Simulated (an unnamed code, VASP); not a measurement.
## Cross-check of SiSe2 between VASP and the unnamed code

Aim: how closely do two programs agree when they are given the same cell, functional and k mesh? The cell is taken from a series of runs on this material, whose earlier steps may have relaxed, scaled, displaced or heated it; both programs get it as it stands.

Main program and level: unnamed code; plane waves, with VASP 6.6.1 beside it; PBE.

**1. Set-up**

The cell holds 3 atoms: 1 Si and 2 Se. Its edges and angles: a = 3.436 Å, b = 3.436 Å, c = 30.460 Å, α = 90.0°, β = 90.0°, γ = 120.0°. Vacuum lies along c.

As a file:

```cif
data_structure
_symmetry_space_group_name_H-M 'P 1'
_symmetry_Int_Tables_number 1
_cell_length_a 3.4359
_cell_length_b 3.4359
_cell_length_c 30.4600
_cell_angle_alpha 90.000
_cell_angle_beta 90.000
_cell_angle_gamma 120.000
_cell_volume 311.42
loop_
_atom_site_label
_atom_site_type_symbol
_atom_site_fract_x
_atom_site_fract_y
_atom_site_fract_z
_atom_site_occupancy
Si1 Si 0.33333 0.66667 0.32830 1
Se2 Se 0.66667 0.33333 0.38060 1
Se3 Se 0.66667 0.33333 0.27600 1
```

**2. VASP: zone-centre phonons, PBE**

Second derivatives magnify differences that forces hide, and they need a tight electronic threshold.

Lines of VASP's logs that name or quote its potential files are left out.

INCAR reads:

```
SYSTEM = SiSe2
PREC = Accurate
ENCUT = 500
EDIFF = 1E-08
NELM = 120
ISMEAR = 1
SIGMA = 0.2
LREAL = .FALSE.
ALGO = Normal
GGA = PE
NBANDS = 14
LORBIT = 11
LWAVE = .FALSE.
LCHARG = .FALSE.
ISIF = 2
LDIPOL = .TRUE.
IDIPOL = 3
DIPOL = 0.5 0.5 0.328
LVHAR = .TRUE.
IBRION = 8
LASPH = .TRUE.
GGA_COMPAT = .FALSE.
NELMDL = -8
KPAR = 2
```

POSCAR reads:

```
SiSe2
1.0
    3.4359137026      0.0000000000      0.0000000000
   -1.7179568513      2.9755885516      0.0000000000
    0.0000000000      0.0000000000     30.4600000000
Si Se
1 2
Direct
    0.3333333333      0.6666666667      0.3282994091
    0.6666666667      0.3333333333      0.3806015592
    0.6666666667      0.3333333333      0.2759972590
```

KPOINTS reads:

```
Automatic mesh
0
Gamma
15 15 1
0 0 0
```

Potentials, in the order of the species: Si and Se (PBE family, release 64).

The run is started by

```
$ mpirun -np 2 vasp_std
```

Numbers of over 12 decimals in the logs are rounded to 6 here.

What it wrote:

```text
[banner, memory and clock lines left out]
running    2 mpi-ranks, on    1 nodes
 distrk:  each k-point on    1 cores,    2 groups
 distr:  one band on    1 cores,    1 groups

 POSCAR found type information on POSCAR SiSe
 POSCAR found :  2 types and       3 ions
 LDA part: xc-table for (Slater+PW92), standard interpolation
 POSCAR, INCAR and KPOINTS ok, starting setup
 FFT: planning ... GRIDC
 FFT: planning ... GRID_SOFT
 FFT: planning ... GRID
 WAVECAR not read
 entering main loop
       N       E                     dE             d eps       ncg     rms          rms(c)
DAV:   1     0.120365151279E+03    0.12037E+03   -0.45171E+03   756   0.752E+02
DAV:   2     0.241498876037E+01   -0.11795E+03   -0.10958E+03  1260   0.134E+02
DAV:   3    -0.119554135379E+02   -0.14370E+02   -0.14001E+02  1062   0.601E+01
DAV:   4    -0.123564965166E+02   -0.40108E+00   -0.39818E+00   986   0.117E+01
DAV:   5    -0.123651255860E+02   -0.86291E-02   -0.86229E-02  1026   0.174E+00
DAV:   6    -0.123653712108E+02   -0.24562E-03   -0.24561E-03  1032   0.313E-01
DAV:   7    -0.123653805698E+02   -0.93590E-05   -0.93588E-05  1074   0.572E-02
DAV:   8    -0.123653810567E+02   -0.48690E-06   -0.48689E-06  1108   0.120E-02    0.554E+00
DAV:   9    -0.122325068774E+02    0.13287E+00   -0.13769E-01   918   0.205E+00    0.325E+00
DAV:  10    -0.122031163782E+02    0.29390E-01   -0.12066E-01   990   0.198E+00    0.392E-01
DAV:  11    -0.122028541452E+02    0.26223E-03   -0.10717E-02   948   0.623E-01    0.283E-01
DAV:  12    -0.122027571397E+02    0.97005E-04   -0.72860E-04  1086   0.175E-01    0.112E-01
DAV:  13    -0.122027753194E+02   -0.18180E-04   -0.19036E-04  1086   0.839E-02    0.383E-02
DAV:  14    -0.122028049264E+02   -0.29607E-04   -0.63539E-05  1020   0.459E-02    0.171E-02
[...]
DAV:  22    -0.122029898184E+02   -0.21087E-05   -0.34756E-08   936   0.630E-04    0.194E-04
DAV:  23    -0.122029902395E+02   -0.42107E-06   -0.43103E-09   884   0.238E-04    0.164E-04
DAV:  24    -0.122029908914E+02   -0.65199E-06   -0.53565E-09   834   0.248E-04    0.661E-05
DAV:  25    -0.122029910591E+02   -0.16763E-06    0.22519E-10   750   0.104E-04    0.870E-05
DAV:  26    -0.122029911929E+02   -0.13379E-06    0.31102E-11   726   0.986E-05    0.105E-05
DAV:  27    -0.122029912037E+02   -0.10799E-07    0.10351E-09   756   0.406E-05    0.659E-06
DAV:  28    -0.122029912144E+02   -0.10705E-07    0.10963E-09   630   0.265E-05    0.748E-06
DAV:  29    -0.122029912153E+02   -0.92382E-09    0.11440E-09   702   0.124E-05
   1 F= -.12202991E+02 E0= -.12202153E+02  d E =-.251588E-02
 Linear response reoptimize wavefunctions to high precision
DAV:   1    -0.122029912158E+02   -0.53740E-09    0.11523E-09   732   0.667E-06
DAV:   2    -0.122029912158E+02   -0.12733E-10    0.11494E-09   612   0.319E-06
DAV:   3    -0.122029912158E+02    0.55479E-10    0.11554E-09   570   0.151E-06
 Linear response DOF=           4
 Linear response progress:
  Degree of freedom:   1/  4
       N       E                     dE             d eps       ncg     rms          rms(c)
RMM:   1    -0.159728873095E-01   -0.15973E-01    0.49924E-03  7467   0.798E-01
RMM:   2    -0.143421622164E-01    0.16307E-02   -0.10025E-03  5147   0.191E-01    0.691E-02
RMM:   3    -0.143159378177E-01    0.26224E-04   -0.37308E-05  5080   0.377E-02    0.407E-02
RMM:   4    -0.143043657415E-01    0.11572E-04   -0.20439E-05  5091   0.304E-02    0.437E-03
RMM:   5    -0.142847483797E-01    0.19617E-04   -0.76497E-07  5465   0.577E-03    0.167E-03
RMM:   6    -0.142756166940E-01    0.91317E-05   -0.12437E-07  5577   0.203E-03    0.563E-04
RMM:   7    -0.142762972318E-01   -0.68054E-06   -0.14079E-08  5514   0.725E-04    0.888E-05
RMM:   8    -0.142761684637E-01    0.12877E-06    0.86038E-09  5771   0.132E-04    0.308E-05
RMM:   9    -0.142762927273E-01   -0.12426E-06    0.18097E-09  5653   0.617E-05    0.614E-06
RMM:  10    -0.142762673320E-01    0.25395E-07    0.13920E-09  5927   0.124E-05    0.349E-06
RMM:  11    -0.142762684348E-01   -0.11028E-08   -0.21672E-09  5559   0.891E-06    0.717E-07
 first order change of Fermi-energy  -0.48001E-04
 force on displaced ion       1 direction 1 :  -3.614  -0.001   0.000
 Linear response progress:
  Degree of freedom:   2/  4
       N       E                     dE             d eps       ncg     rms          rms(c)
RMM:   1    -0.356656159673E-01   -0.35666E-01    0.19638E-02  1769   0.943E-01
RMM:   2    -0.345540947381E-01    0.11115E-02   -0.14003E-03  1281   0.228E-01    0.209E-01
RMM:   3    -0.317016655883E-01    0.28524E-02   -0.85827E-03  1513   0.241E-01    0.189E-01
RMM:   4    -0.297337788187E-01    0.19679E-02   -0.10691E-03  1281   0.117E-01    0.660E-02
RMM:   5    -0.295835010361E-01    0.15028E-03   -0.30942E-04  1327   0.881E-02    0.204E-02
RMM:   6    -0.296166404813E-01   -0.33139E-04   -0.38621E-06  1357   0.152E-02    0.157E-02
RMM:   7    -0.296710616250E-01   -0.54421E-04   -0.64521E-06  1344   0.101E-02    0.448E-03
RMM:   8    -0.296802146567E-01   -0.91530E-05   -0.15979E-06  1355   0.427E-03    0.232E-03
RMM:   9    -0.296966117984E-01   -0.16397E-04   -0.18590E-06  1409   0.417E-03    0.139E-03
RMM:  10    -0.297004284287E-01   -0.38166E-05   -0.19858E-07  1353   0.830E-04    0.814E-04
RMM:  11    -0.297083937131E-01   -0.79653E-05   -0.44117E-07  1392   0.140E-03    0.411E-04
RMM:  12    -0.297088234639E-01   -0.42975E-06    0.15432E-08  1440   0.666E-04    0.140E-04
RMM:  13    -0.297090961680E-01   -0.27270E-06    0.16580E-07  1404   0.467E-04    0.488E-05
RMM:  14    -0.297090290042E-01    0.67164E-07    0.26380E-07  1473   0.260E-04    0.535E-05
RMM:  15    -0.297083467470E-01    0.68226E-06    0.46421E-08  1469   0.193E-04    0.356E-05
RMM:  16    -0.297078002044E-01    0.54654E-06    0.72978E-09  1469   0.106E-04    0.184E-05
RMM:  17    -0.297074869394E-01    0.31327E-06   -0.12014E-08  1450   0.424E-05    0.751E-06
RMM:  18    -0.297072664735E-01    0.22047E-06   -0.47636E-09  1446   0.261E-05    0.648E-06
RMM:  19    -0.297072127149E-01    0.53759E-07    0.28342E-09  1280   0.906E-06    0.200E-06
RMM:  20    -0.297072054657E-01    0.72492E-08   -0.51972E-09  1224   0.456E-06    0.144E-06
 first order change of Fermi-energy   0.13086E+00
 force on displaced ion       1 direction 3 :  -0.000   0.000  -6.426
 Linear response progress:
  Degree of freedom:   3/  4
       N       E                     dE             d eps       ncg     rms          rms(c)
RMM:   1    -0.735098193007E-01   -0.73510E-01    0.49843E-02  7431   0.157E+00
RMM:   2    -0.736045127418E-01   -0.94693E-04   -0.24736E-03  5047   0.296E-01    0.975E-02
RMM:   3    -0.738726610285E-01   -0.26815E-03   -0.11925E-04  5204   0.620E-02    0.542E-02
RMM:   4    -0.743153078685E-01   -0.44265E-03   -0.62600E-05  5224   0.444E-02    0.703E-03
RMM:   5    -0.742984635245E-01    0.16844E-04   -0.26663E-06  5517   0.947E-03    0.242E-03
RMM:   6    -0.742977409741E-01    0.72255E-06   -0.90367E-08  5738   0.189E-03    0.112E-03
RMM:   7    -0.743058016013E-01   -0.80606E-05   -0.29607E-08  5337   0.917E-04    0.234E-04
RMM:   8    -0.743074691044E-01   -0.16675E-05    0.18060E-08  5805   0.296E-04    0.616E-05
RMM:   9    -0.743075061321E-01   -0.37028E-07    0.59132E-08  5833   0.765E-05    0.316E-05
RMM:  10    -0.743074112549E-01    0.94877E-07    0.10717E-08  5552   0.610E-05    0.113E-05
RMM:  11    -0.743075197585E-01   -0.10850E-06    0.46549E-09  5977   0.145E-05    0.442E-06
RMM:  12    -0.743075546085E-01   -0.34850E-07    0.79002E-09  5329   0.909E-06    0.636E-07
RMM:  13    -0.743075516060E-01    0.30025E-08    0.44106E-09  4905   0.204E-06    0.254E-07
 first order change of Fermi-energy   0.72172E-06
 force on displaced ion       2 direction 1 :   0.748   0.000  -0.000
 Linear response progress:
  Degree of freedom:   4/  4
       N       E                     dE             d eps       ncg     rms          rms(c)
RMM:   1    -0.119272563156E+00   -0.11927E+00    0.26554E-01  2069   0.191E+00
RMM:   2    -0.119535063239E+00   -0.26250E-03   -0.53371E-03  1323   0.531E-01    0.218E-01
RMM:   3    -0.117148235572E+00    0.23868E-02   -0.10052E-02  1413   0.288E-01    0.183E-01
RMM:   4    -0.115190135060E+00    0.19581E-02   -0.10322E-03  1280   0.125E-01    0.569E-02
RMM:   5    -0.115236288891E+00   -0.46154E-04   -0.20788E-04  1329   0.629E-02    0.165E-02
RMM:   6    -0.115396257438E+00   -0.15997E-03   -0.89103E-06  1354   0.154E-02    0.793E-03
RMM:   7    -0.115518324797E+00   -0.12207E-03   -0.32992E-06  1371   0.780E-03    0.241E-03
RMM:   8    -0.115557571000E+00   -0.39246E-04   -0.83244E-07  1351   0.317E-03    0.131E-03
RMM:   9    -0.115618687064E+00   -0.61116E-04   -0.21173E-06  1340   0.427E-03    0.693E-04
RMM:  10    -0.115644117688E+00   -0.25431E-04   -0.11110E-06  1413   0.261E-03    0.332E-04
RMM:  11    -0.115651221615E+00   -0.71039E-05   -0.34421E-07  1382   0.110E-03    0.206E-04
RMM:  12    -0.115654898433E+00   -0.36768E-05   -0.78922E-07  1456   0.127E-03    0.105E-04
RMM:  13    -0.115654130483E+00    0.76795E-06   -0.10279E-06  1449   0.332E-04    0.669E-05
RMM:  14    -0.115653056495E+00    0.10740E-05   -0.52126E-07  1430   0.440E-04    0.379E-05
RMM:  15    -0.115652131628E+00    0.92487E-06   -0.64894E-07  1418   0.124E-04    0.255E-05
RMM:  16    -0.115650610369E+00    0.15213E-05   -0.10255E-07  1451   0.119E-04    0.915E-06
RMM:  17    -0.115650343984E+00    0.26638E-06   -0.14644E-07  1439   0.344E-05    0.560E-06
RMM:  18    -0.115649974736E+00    0.36925E-06   -0.10124E-08  1444   0.352E-05    0.285E-06
RMM:  19    -0.115649988919E+00   -0.14183E-07   -0.25759E-08  1292   0.106E-05    0.144E-06
RMM:  20    -0.115650025723E+00   -0.36804E-07   -0.23416E-09  1281   0.753E-06    0.134E-06
RMM:  21    -0.115650124257E+00   -0.98534E-07   -0.52236E-09  1262   0.565E-06    0.712E-07
RMM:  22    -0.115650150455E+00   -0.26198E-07   -0.40519E-10  1012   0.190E-06    0.382E-07
RMM:  23    -0.115650191453E+00   -0.40998E-07    0.10891E-09  1209   0.268E-06    0.168E-07
RMM:  24    -0.115650194050E+00   -0.25968E-08    0.17431E-09   751   0.721E-07    0.909E-08
 first order change of Fermi-energy   0.23485E+00
 force on displaced ion       2 direction 3 :   0.000  -0.000 -13.130
 Linear response finished
```

Parts of OUTCAR (step 2):

```text
ion  position               nearest neighbor table
   1  0.333  0.667  0.328-   3 2.54   2 2.54   3 2.54   2 2.54   3 2.54   2 2.54
   2  0.667  0.333  0.381-   1 2.54   1 2.54   1 2.54
   3  0.667  0.333  0.276-   1 2.54   1 2.54   1 2.54

  LATTYP: Found a hexagonal cell.
 ALAT       =     3.4359137026
 C/A-ratio  =     8.8651819098

 Subroutine GETGRP returns: Found 12 space group operations
 (whereof  6 operations were pure point group operations)

The static configuration has the point symmetry C_3v.
 The point group associated with its full space group is D_3h.

 Found     27 irreducible k-points:

   k-points           NKPTS =     27   k-points in BZ     NKDIM =     27   number of bands    NBANDS=     14

   dimension x,y,z NGX =    28 NGY =   28 NGZ =  224
   dimension x,y,z NGXF=    56 NGYF=   56 NGZF=  448

   ENCUT  =  500.0 eV  36.75 Ry    6.06 a.u.   6.26  6.26 55.54*2*pi/ulx,y,z

   NELECT =      16.0000    total number of electrons

 k-points in reciprocal lattice and weights: Automatic mesh
   0.00000000  0.00000000  0.00000000       0.004
   0.06666667 -0.00000000  0.00000000       0.027
   0.13333333  0.00000000  0.00000000       0.027
   0.20000000 -0.00000000  0.00000000       0.027
   0.26666667  0.00000000  0.00000000       0.027
   0.33333333 -0.00000000  0.00000000       0.027
   0.40000000 -0.00000000  0.00000000       0.027
   0.46666667  0.00000000  0.00000000       0.027
   0.06666667  0.06666667  0.00000000       0.027
[...]
0.33333333  0.26666667  0.00000000       0.053
   0.33333333  0.33333333  0.00000000       0.009

 dipolmoment           0.000000      0.000000      0.000000 electrons x Angstroem

 average (electrostatic) potential at core
       1 -93.8505       2 -61.5045       3 -61.5045

  Total        0.0291113      0.0291113      0.0604784      0.0000000      0.0000000      0.0000000
  in kB        0.1497710      0.1497710      0.3111469      0.0000000      0.0000000      0.0000000
  external PRESSURE =       0.2035630 kB  Pullay stress =       0.0000000 kB

  energy-cutoff  :      500.00
  volume of cell :      311.42
      direct lattice vectors                 reciprocal lattice vectors
     3.435913703  0.000000000  0.000000000     0.291043398  0.168033984  0.000000000
    -1.717956851  2.975588552  0.000000000     0.000000000  0.336067969  0.000000000
     0.000000000  0.000000000 30.460000000     0.000000000  0.000000000  0.032829941

 POSITION                                       TOTAL-FORCE (eV/Angst)
 -----------------------------------------------------------------------------------
     -0.00000      1.98373     10.00000         0.000000      0.000000     -0.000000
      1.71796      0.99186     11.59312        -0.000000      0.000000      0.020481
      1.71796      0.99186      8.40688        -0.000000      0.000000     -0.020481
 -----------------------------------------------------------------------------------
    total drift:                               -0.000000      0.000000     -0.000001

 Eigenvectors and eigenvalues of the dynamical matrix
 ----------------------------------------------------

   1 f  =   10.304989 THz    64.748156 2PiTHz  343.737436 cm-1    42.617991 meV
             X         Y         Z           dx          dy          dz
     -0.000000  1.983726 10.000000    -0.000000    0.000000    0.756202
      1.717957  0.991863 11.593123     0.000000   -0.000000   -0.462687
      1.717957  0.991863  8.406877     0.000000   -0.000000   -0.462687

   2 f  =    6.498210 THz    40.829456 2PiTHz  216.756944 cm-1    26.874424 meV
             X         Y         Z           dx          dy          dz
     -0.000000  1.983726 10.000000    -0.000000    0.000000   -0.000000
      1.717957  0.991863 11.593123     0.000000   -0.000000   -0.707107
      1.717957  0.991863  8.406877     0.000000   -0.000000    0.707107

   3 f  =    6.086670 THz    38.243674 2PiTHz  203.029450 cm-1    25.172432 meV
             X         Y         Z           dx          dy          dz
     -0.000000  1.983726 10.000000     0.921348    0.000013    0.000000
      1.717957  0.991863 11.593123    -0.274880   -0.000004   -0.000000
      1.717957  0.991863  8.406877    -0.274880   -0.000004    0.000000

   4 f  =    6.086670 THz    38.243674 2PiTHz  203.029450 cm-1    25.172432 meV
             X         Y         Z           dx          dy          dz
     -0.000000  1.983726 10.000000    -0.000013    0.921348   -0.000000
      1.717957  0.991863 11.593123     0.000004   -0.274880    0.000000
      1.717957  0.991863  8.406877     0.000004   -0.274880   -0.000000

   5 f/i=    0.001080 THz     0.006785 2PiTHz    0.036021 cm-1     0.004466 meV
             X         Y         Z           dx          dy          dz
     -0.000000  1.983726 10.000000    -0.286756   -0.262467    0.000000
      1.717957  0.991863 11.593123    -0.480578   -0.439871    0.000000
      1.717957  0.991863  8.406877    -0.480578   -0.439871    0.000000

   6 f/i=    0.001080 THz     0.006785 2PiTHz    0.036021 cm-1     0.004466 meV
             X         Y         Z           dx          dy          dz
     -0.000000  1.983726 10.000000     0.262467   -0.286756   -0.000000
      1.717957  0.991863 11.593123     0.439871   -0.480578   -0.000000
      1.717957  0.991863  8.406877     0.439871   -0.480578   -0.000000

   7 f/i=    3.198213 THz    20.094965 2PiTHz  106.680904 cm-1    13.226740 meV
             X         Y         Z           dx          dy          dz
     -0.000000  1.983726 10.000000     0.000000   -0.000000    0.000000
      1.717957  0.991863 11.593123    -0.000000   -0.707107    0.000000
      1.717957  0.991863  8.406877     0.000000    0.707107    0.000000

   8 f/i=    3.198213 THz    20.094965 2PiTHz  106.680904 cm-1    13.226740 meV
             X         Y         Z           dx          dy          dz
     -0.000000  1.983726 10.000000    -0.000000   -0.000000   -0.000000
      1.717957  0.991863 11.593123    -0.707107    0.000000   -0.000000
      1.717957  0.991863  8.406877     0.707107   -0.000000   -0.000000

   9 f/i=    3.349008 THz    21.042440 2PiTHz  111.710896 cm-1    13.850380 meV
             X         Y         Z           dx          dy          dz
     -0.000000  1.983726 10.000000    -0.000000    0.000000   -0.654338
      1.717957  0.991863 11.593123     0.000000   -0.000000   -0.534716
      1.717957  0.991863  8.406877    -0.000000    0.000000   -0.534716

 ELASTIC MODULI CONTR FROM IONIC RELAXATION (kBar)
 Direction    XX          YY          ZZ          XY          YZ          ZX
 --------------------------------------------------------------------------------
 XX          -4.4530     -4.1030    -38.1563     -0.0000      0.0000     -0.0000
 YY          -4.1030     -4.4530    -38.1563      0.0000      0.0000      0.0000
 ZZ         -38.1563    -38.1563   -340.3245     -0.0000      0.0000      0.0000
 XY          -0.0000      0.0000     -0.0000     -0.1750      0.0000     -0.0000
 YZ           0.0000      0.0000      0.0000      0.0000     -0.0000      0.0000
 ZX          -0.0000      0.0000      0.0000     -0.0000      0.0000     -0.0000
 --------------------------------------------------------------------------------

 vacuum level on the upper side and lower side of the slab         2.105         2.105
```

Energies printed during the response cycles are not total energies of the cell.

**Going back: the dipole correction in a response run**

The input of VASP's phonon run in step 2 combines linear response (IBRION = 8) with the dipole correction (LDIPOL). VASP doesn't warn of that, but in this version the combination can spoil the modes that move atoms along the normal. The modes show it: a free slab can be moved in any direction at no cost, so three of them must be zero, yet only two lie within 10 cm⁻¹ of zero.

The rerun leaves the dipole correction out. Changes to INCAR:

```diff
-LDIPOL = .TRUE.
-IDIPOL = 3
-DIPOL = 0.5 0.5 0.328
-LVHAR = .TRUE.
-KPAR = 2
+KPAR = 8
```

KPAR shares the k points among the ranks. The runs of the test:

| run | LDIPOL |
| --- | --- |
| first run | on |
| rerun | off |
| finite displacements | on |

The modes in cm⁻¹, with imaginary ones negative and each column sorted, so that a row need not be the same vibration throughout:

| no. | first run | rerun | finite displacements |
| --- | --- | --- | --- |
| 1 | -111.7 | -106.7 | -106.7 |
| 2 | -106.7 | -106.7 | -106.7 |
| 3 | -106.7 | 0.0 | -0.1 |
| 4 | 0.0 | 0.0 | 0.0 |
| 5 | 0.0 | 0.0 | 0.0 |
| 6 | 203.0 | 203.0 | 203.0 |
| 7 | 203.0 | 203.0 | 203.0 |
| 8 | 216.8 | 216.6 | 216.6 |
| 9 | 343.7 | 355.8 | 356.2 |

Finite displacements (IBRION = 6) are an independent check, and do work with the dipole correction. Row by row, the rerun and that check differ by at most 0.5 cm⁻¹. Differences are taken before rounding. The first run was on 2 MPI ranks of Intel Xeon Platinum 8259CL at 2.50GHz (Skylake/Cascade Lake), shared host. The new runs used another build of VASP 6.6.1, on 8 MPI ranks of AMD EPYC (Zen 3) in a virtual machine, shared host.

Row by row, the first run and the rerun differ most at no. 1 (-111.7 against -106.7 cm⁻¹), no. 3 (-106.7 against 0.0 cm⁻¹) and no. 9 (343.7 against 355.8 cm⁻¹). These values supersede the first ones. Other numbers and conclusions above still rest on the first settings, and may be off too.

[end of part 1 of 2]

[Lines on the potential files, build, host, timing and source positions are cut from VASP's logs without a mark.]

[Logs are printed without paths, hosts, clocks, repeated set-up lines and the standing remarks that a program may print on its own settings, such as how far it seeks lower states.]

[Hosts, paths, dates, database ids (printed as entryN), source tags and the programs' standing remarks are cut or masked in the printed files.]

[VASP runs that did not converge can be left out without a line of their own.]
